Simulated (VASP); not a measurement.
# LaBeI3: single point with r2SCAN

The system is LaBeI3.

```
CELL_PARAMETERS angstrom
5.25403 0.00000 0.00000
0.00000 5.25403 0.00000
0.00000 0.00000 5.25403
ATOMIC_POSITIONS crystal
I 0.50000 0.50000 0.00000
I 0.00000 0.50000 0.50000
I 0.50000 0.00000 0.50000
La 0.00000 0.00000 0.00000
Be 0.50000 0.50000 0.50000
```

The cell was built by a generator and needn't be a form met in nature.

- Program: VASP 6.6.1
- Task: single point
- Functional: r2SCAN
- Potentials or basis: VASP PAW PBE potentials, release 64 (I, La, Be)
- Cutoff: 520 eV
- k mesh: 7 × 7 × 7
- Occupations: fermi-dirac, width 0.1 eV
- Spin: no spin polarisation

| Quantity | Value |
| --- | --- |
| Pressure | 1.6 GPa |
| Valence electrons inside the program's atomic spheres | I 4.38; La 8.38; Be 0.84 |

Levels at points of the mesh, in eV from the Fermi level:
```
           k point  band 15  band 16  band 17  band 18  band 19  band 20
(0.00, 0.00, 0.00)    -3.59    -3.59    -2.41    -0.74    -0.74    -0.20
```

It took 6.4 min on 1 thread of Intel(R) Xeon(R) Platinum 8488C (Sapphire Rapids), with other jobs on the host, peak memory 0.31 GiB.

Caveat: the bands computed are all filled at some k points, so no gap is given; the PAW data sets were made with another functional, which shifts forces and pressure a little. The run has no spin-orbit coupling, so splittings on I, La are missing.

Checking the settings:

The output of the VASP run above holds a warning:

```
Your highest band is occupied at some k-points! Unless you are
performing a calculation for an insulator or semiconductor, without
unoccupied bands, you have included TOO FEW BANDS!! Please increase
the parameter NBANDS in file INCAR to ensure that the highest band
is unoccupied at all k-points. It is always recommended to include
a few unoccupied bands to accelerate the convergence of
molecular-dynamics runs (even for insulators or semiconductors),
since the presence of unoccupied bands improves wavefunction
prediction and helps to suppress 'band-crossings'.
```

With 21 bands the highest one wasn't always empty. A run without an empty band can't tell whether further states should be occupied, and if they should, its results are off.

So the calculation was run again with this line in the INCAR, and nothing else changed:

```
NBANDS = 30
```

The warning no longer appears.

|  | first run | second run |
| --- | --- | --- |
| pressure (GPa) | 1.62 | 1.69 |

Here the values hardly move, which could only be known by checking.

Both runs used VASP 6.6.1, the later one in a build with local bug fixes. The second took 223 s on one core of an Intel Xeon Platinum 8259CL, on a shared host.

The run was launched with:

```sh
cat potpaw_PBE.64/I/POTCAR potpaw_PBE.64/La/POTCAR potpaw_PBE.64/Be/POTCAR > POTCAR
cp INCAR.step1 INCAR
mpirun -np 1 vasp_std > vasp.out
cp INCAR.step2 INCAR
mpirun -np 1 vasp_std > vasp.out
```
